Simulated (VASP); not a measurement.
# Ru (P6_3/mmc) in VASP: vibrations by perturbation theory with PBE

Aim: the vibrations by perturbation theory of Ru with PBE.

Program: VASP 6.6.1. These are calculated values, not measurements. Logs are shortened: lines on timing, memory, paths and dates and some standing lists are left out, and cuts for length are marked.

## Step 1: The cell of the first run

The structure is hexagonal, space group P6_3/mmc (No. 194). Conventional cell: a = 2.722 Å, b = 2.722 Å, c = 4.297 Å, α = 90.00°, β = 90.00°, γ = 120.00°. Ru (site symmetry -6m2) has 12 Ru at 2.66 to 2.72 Å within 3.5 Å.

## Step 2: Vibrations by perturbation theory, PBE

File INCAR:

```
SYSTEM = Ru
PREC     = Accurate       ! precision mode
ENCUT    = 520            ! plane-wave cutoff, eV
EDIFF    = 1E-8           ! SCF threshold, eV
ISMEAR   = -1             ! smearing method
SIGMA    = 0.15           ! smearing width, eV
LREAL    = .False.        ! projectors in reciprocal space
LASPH    = .True.         ! aspherical terms in the spheres
NELM     = 60             ! most SCF steps
ALGO     = Normal         ! electronic algorithm
ISIF     = 2              ! what is computed and relaxed
LWAVE    = .False.        ! write WAVECAR
LCHARG   = .False.        ! write CHGCAR
GGA      = PE             ! functional
IBRION   = 8              ! ionic algorithm
NSW      = 1              ! ionic steps
```

File KPOINTS:

```
regular mesh
0
Gamma
  18 18 10
  0 0 0
```

File POSCAR:

```
Ru
1.0
    2.7221527156      0.0000000000      0.0000000000
   -1.3610763578      2.3574534047      0.0000000000
    0.0000000000      0.0000000000      4.2970989277
Ru
2
Direct
    0.3333333333      0.6666666667      0.2500000000
    0.6666666667      0.3333333333      0.7500000000
```

Potentials or basis: VASP PAW PBE potentials, release 64 (Ru_pv).

Started as:

```bash
$ cat potpaw_PBE.64/Ru_pv/POTCAR > POTCAR
$ mpirun -np 1 vasp_std > vasp.out
```

OUTCAR:

```text
SYSTEM = Ru
   PREC = Accurate
   ENCUT = 520
   EDIFF = 1E-8
   ISMEAR = -1
   LREAL = .False.
   LASPH = .True.
   NELM = 60
   ISIF = 2
   GGA = PE
   IBRION = 8
   NSW = 1

 ion  position               nearest neighbor table
   1  0.333  0.667  0.250-   2 2.66   2 2.66   2 2.66   2 2.66   2 2.66   2 2.66
   2  0.667  0.333  0.750-   1 2.66   1 2.66   1 2.66   1 2.66   1 2.66   1 2.66

  LATTYP: Found a hexagonal cell.
 ALAT       =     2.7221527156
 C/A-ratio  =     1.5785664423

  Lattice vectors:

 A1 = (   2.7221527156,   0.0000000000,   0.0000000000)
 A2 = (  -1.3610763578,   2.3574534047,   0.0000000000)
 A3 = (   0.0000000000,   0.0000000000,   4.2970989277)

Analysis of symmetry for initial positions (statically):
=====================================================================
 Subroutine PRICEL returns:
 Original cell was already a primitive cell.

 Routine SETGRP: Setting up the symmetry group for a
 hexagonal supercell.

 Subroutine GETGRP returns: Found 24 space group operations
 (whereof 12 operations were pure point group operations)
 out of a pool of 24 trial point group operations.

The static configuration has the point symmetry D_3d.
 The point group associated with its full space group is D_6h.

Analysis of symmetry for dynamics (positions and initial velocities):
=====================================================================
 Subroutine PRICEL returns:
 Original cell was already a primitive cell.

 Routine SETGRP: Setting up the symmetry group for a
 hexagonal supercell.

 Subroutine GETGRP returns: Found 24 space group operations
 (whereof 12 operations were pure point group operations)
 out of a pool of 24 trial point group operations.

The dynamic configuration has the point symmetry D_3d.
 The point group associated with its full space group is D_6h.

 Subroutine INISYM returns: Found 24 space group operations
 (whereof 12 operations are pure point group operations),
 and found     1 'primitive' translations

----------------------------------------------------------------------------------------

                                     Primitive cell

  volume of cell :      27.5760

  direct lattice vectors                    reciprocal lattice vectors
     2.722152716  0.000000000  0.000000000     0.367356319  0.212093269  0.000000000
    -1.361076358  2.357453405  0.000000000     0.000000000  0.424186539  0.000000000
     0.000000000  0.000000000  4.297098928     0.000000000  0.000000000  0.232715145

  length of vectors
     2.722152716  2.722152716  4.297098928     0.424186539  0.424186539  0.232715145

  position of ions in fractional coordinates (direct lattice)
     0.333333333  0.666666667  0.250000000
     0.666666667  0.333333333  0.750000000

  ion indices of the primitive-cell ions
   primitive index   ion index
                 1           1
                 2           2

----------------------------------------------------------------------------------------

 KPOINTS: regular mesh

Automatic generation of k-mesh.
 Grid dimensions read from file:
 generate k-points for:   18   18   10

 Generating k-lattice:

  Cartesian coordinates                     Fractional coordinates (reciprocal lattice)
     0.020408684  0.011782959  0.000000000     0.055555556  0.000000000  0.000000000
     0.000000000  0.023565919  0.000000000     0.000000000  0.055555556  0.000000000
     0.000000000  0.000000000  0.023271514     0.000000000  0.000000000  0.100000000

  Length of vectors
     0.023565919  0.023565919  0.023271514

[... 75 lines left out ...]
  Fermi-wavevector in a.u.,A,eV,Ry     =   1.645447  3.109444 36.837710  2.707495
  Thomas-Fermi vector in A             =   2.735242
   LORBIT       =      0    0 simple, 1 ext, 2 COOP (PROOUT), +10 PAW based schemes
   GGA     = PE    functional components
   LHFCALC =     F    Hartree Fock is set to
   AEXX    =    0.0000 exact exchange contribution
   IVDW    =     0    specifies the selected vdW correction
   LEPSILON=     F    determine dielectric tensor
   LRPA    =     F    only Hartree local field effects (RPA)
 non-spin polarized calculation
  energy-cutoff  :      520.00
  volume of cell :       27.58
 maximum number of plane-waves:       759
   NGX = 11   NGY = 11   NGZ = 15

--------------------------------------- Ionic step        1  -------------------------------------------

 number of electron      28.0000013 magnetization

 Free energy of the ion-electron system (eV)
  ---------------------------------------------------
  ext. energy  EPLUGINS =         0.00000000
  ---------------------------------------------------
  free energy    TOTEN  =       -18.53129737 eV

  energy without entropy =      -18.40294339  energy(sigma->0) =      -18.46712038

 E-fermi :  12.5742     XC(G=0): -14.0234

 val. band max:       12.5713966193   @ k =   0.0000   0.0000   0.2000
 cond. band min:      12.5747916792   @ k =   0.2222   0.1111   0.1000
 fundamental gap:      0.0033950599
 Fermi energy:        12.5741895621

 k-point     1 :       0.0000    0.0000    0.0000
  band No.  band energies     occupation
      1     -31.0291      2.00000
      2     -30.1410      2.00000
      3     -30.1410      2.00000
      4     -29.9767      2.00000
      5     -29.9767      2.00000
      6     -29.9365      2.00000
[... 481 lines left out ...]
      5     -30.2149      2.00000
      6     -30.1392      2.00000
[... 10 lines left out ...]
     17      16.2266      0.00000
     18      19.8288      0.00000

 [... further k-points ...]
[... 5 lines left out ...]
  --------------------------------------------------------------------------------------
  -------------------------------------------------------------------------------------
  Total       -0.0136466     -0.0136466     -0.0084572      0.0000000     -0.0000000      0.0000000
  in kB       -0.7928742     -0.7928742     -0.4913680      0.0000000     -0.0000000      0.0000000
  external PRESSURE =      -0.6923721 kB  Pullay stress =       0.0000000 kB

 VOLUME and BASIS-vectors are now :
 -----------------------------------------------------------------------------
  energy-cutoff  :      520.00
  volume of cell :       27.58
      direct lattice vectors                 reciprocal lattice vectors
     2.722152716  0.000000000  0.000000000     0.367356319  0.212093269  0.000000000
    -1.361076358  2.357453405  0.000000000     0.000000000  0.424186539  0.000000000
     0.000000000  0.000000000  4.297098928     0.000000000  0.000000000  0.232715145

 POSITION                                       TOTAL-FORCE (eV/Angst)
 -----------------------------------------------------------------------------------
     -0.00000      1.57164      1.07427        -0.000000      0.000000      0.000000
      1.36108      0.78582      3.22282         0.000000     -0.000000      0.000000
 -----------------------------------------------------------------------------------
    total drift:                               -0.000000      0.000000     -0.000000

  FREE ENERGIE OF THE ION-ELECTRON SYSTEM (eV)
  ---------------------------------------------------
  free  energy   TOTEN  =       -18.5312973673 eV

  energy  without entropy=      -18.4029433926  energy(sigma->0) =      -18.46712038

[... ionic steps 2 to 3 ...]

--------------------------------------- Ionic step        4  -------------------------------------------

------------------------ aborting loop because EDIFF is reached ----------------------------------------

[... ionic steps 5 to 5 ...]

--------------------------------------- Ionic step        6  -------------------------------------------

 Free energy of the ion-electron system (eV)
  ---------------------------------------------------
  ---------------------------------------------------
  free energy    TOTEN  =        -0.74008248 eV

  energy without entropy =       -0.74008248

------------------------ aborting loop because EDIFF is reached ----------------------------------------

 INTERNAL STRAIN TENSOR  FOR ION    1  DIRECTION 3   (eV/Angst):
 -----------------------------------------------------------------------------
    -0.05891  0.00000 -0.00000
     0.00000 -0.05891 -0.00000
     0.00000  0.00000  0.12427

 INTERNAL STRAIN TENSOR FOR ION    2 for displacements in x,y,z  (eV/Angst):
          X           Y           Z          XY          YZ          ZX
  --------------------------------------------------------------------------------
  x    -0.00000     0.00000     0.00000     2.64455     0.00000     0.00000
  y     2.64455    -2.64455     0.00000     0.00000     0.00000     0.00000
  z     0.00000     0.00000    -0.00000     0.00000     0.00000     0.00000

 SECOND DERIVATIVES (NOT SYMMETRIZED)
 ------------------------------------
               1X          1Y          1Z          2X          2Y          2Z
  1X    -6.741468    0.000000    0.000000    6.741468    0.000000    0.000000
  1Y     0.000000   -6.741468    0.000000    0.000000    6.741468    0.000000
  1Z     0.000000   -0.000000  -11.396105    0.000000    0.000000   11.396105
  2X     6.741468    0.000000    0.000000   -6.741468    0.000000    0.000000
  2Y     0.000000    6.741468    0.000000    0.000000   -6.741468    0.000000
  2Z     0.000000    0.000000   11.396105    0.000000   -0.000000  -11.396105

 Eigenvectors and eigenvalues of the dynamical matrix
 ----------------------------------------------------

   1 f  =    7.423912 THz    46.645813 2PiTHz  247.635042 cm-1    30.702818 meV
             X         Y         Z           dx          dy          dz
     -0.000000  1.571636  1.074275     0.000000    0.000000    0.707107
      1.361076  0.785818  3.222824     0.000000   -0.000000   -0.707107
[... 16 lines left out ...]
   5 f  =    0.000000 THz     0.000000 2PiTHz    0.000001 cm-1     0.000000 meV
             X         Y         Z           dx          dy          dz
     -0.000000  1.571636  1.074275     0.261181   -0.034216    0.656211
      1.361076  0.785818  3.222824     0.261181   -0.034216    0.656211

   6 f/i=    0.000000 THz     0.000000 2PiTHz    0.000002 cm-1     0.000000 meV
             X         Y         Z           dx          dy          dz
     -0.000000  1.571636  1.074275     0.336920   -0.599287   -0.165347
      1.361076  0.785818  3.222824     0.336920   -0.599287   -0.165347

--------------------------------------------------------------------------------------------------------

 ELASTIC MODULI CONTR FROM IONIC RELAXATION (kBar)
 Direction    XX          YY          ZZ          XY          YZ          ZX
 --------------------------------------------------------------------------------
 XX         -60.2738     60.2738     -0.0000      0.0000      0.0000      0.0000
 YY          60.2738    -60.2738      0.0000     -0.0000      0.0000     -0.0000
 ZZ          -0.0000      0.0000     -0.0000     -0.0000      0.0000      0.0000
 XY           0.0000     -0.0000     -0.0000    -60.2738      0.0000      0.0000
 YZ           0.0000      0.0000      0.0000      0.0000      0.0000      0.0000
 ZX           0.0000     -0.0000      0.0000      0.0000      0.0000     -0.0000
 --------------------------------------------------------------------------------
```

Run time: 22 min. Hardware: 1 thread of Oxide Virtual Turin-like, shared host; peak memory 0.87 GiB.

What came out:

```yaml
Highest_phonon_frequency_at_Γ: 248 cm⁻¹
```

Phonon frequencies in cm⁻¹ (negative: imaginary):
| q point | frequencies |
| --- | --- |
| (0.000, 0.000, 0.000) | 0 0 0 190 190 248 |

Checking the settings:

The output of the VASP run above holds a warning:

```
Your highest band is occupied at some k-points! Unless you are
performing a calculation for an insulator or semiconductor, without
unoccupied bands, you have included TOO FEW BANDS!! Please increase
the parameter NBANDS in file INCAR to ensure that the highest band
is unoccupied at all k-points. It is always recommended to include
a few unoccupied bands to accelerate the convergence of
molecular-dynamics runs (even for insulators or semiconductors),
since the presence of unoccupied bands improves wavefunction
prediction and helps to suppress 'band-crossings'.
```

With 18 bands the highest one wasn't always empty. A run without an empty band can't tell whether further states should be occupied, and if they should, its results are off.

The run was repeated with this line in the INCAR, all else as before:

```
NBANDS = 26
```

The warning no longer appears.

|  | first run | second run |
| --- | --- | --- |
| highest mode of the calculated cell (cm⁻¹) | 248 | 248 |

Here the values hardly move, which could only be known by checking.

Both runs used VASP 6.6.1, the later one in a build with local bug fixes. The second took 10 min on one core of an Intel Xeon Platinum 8375C, on a shared host.
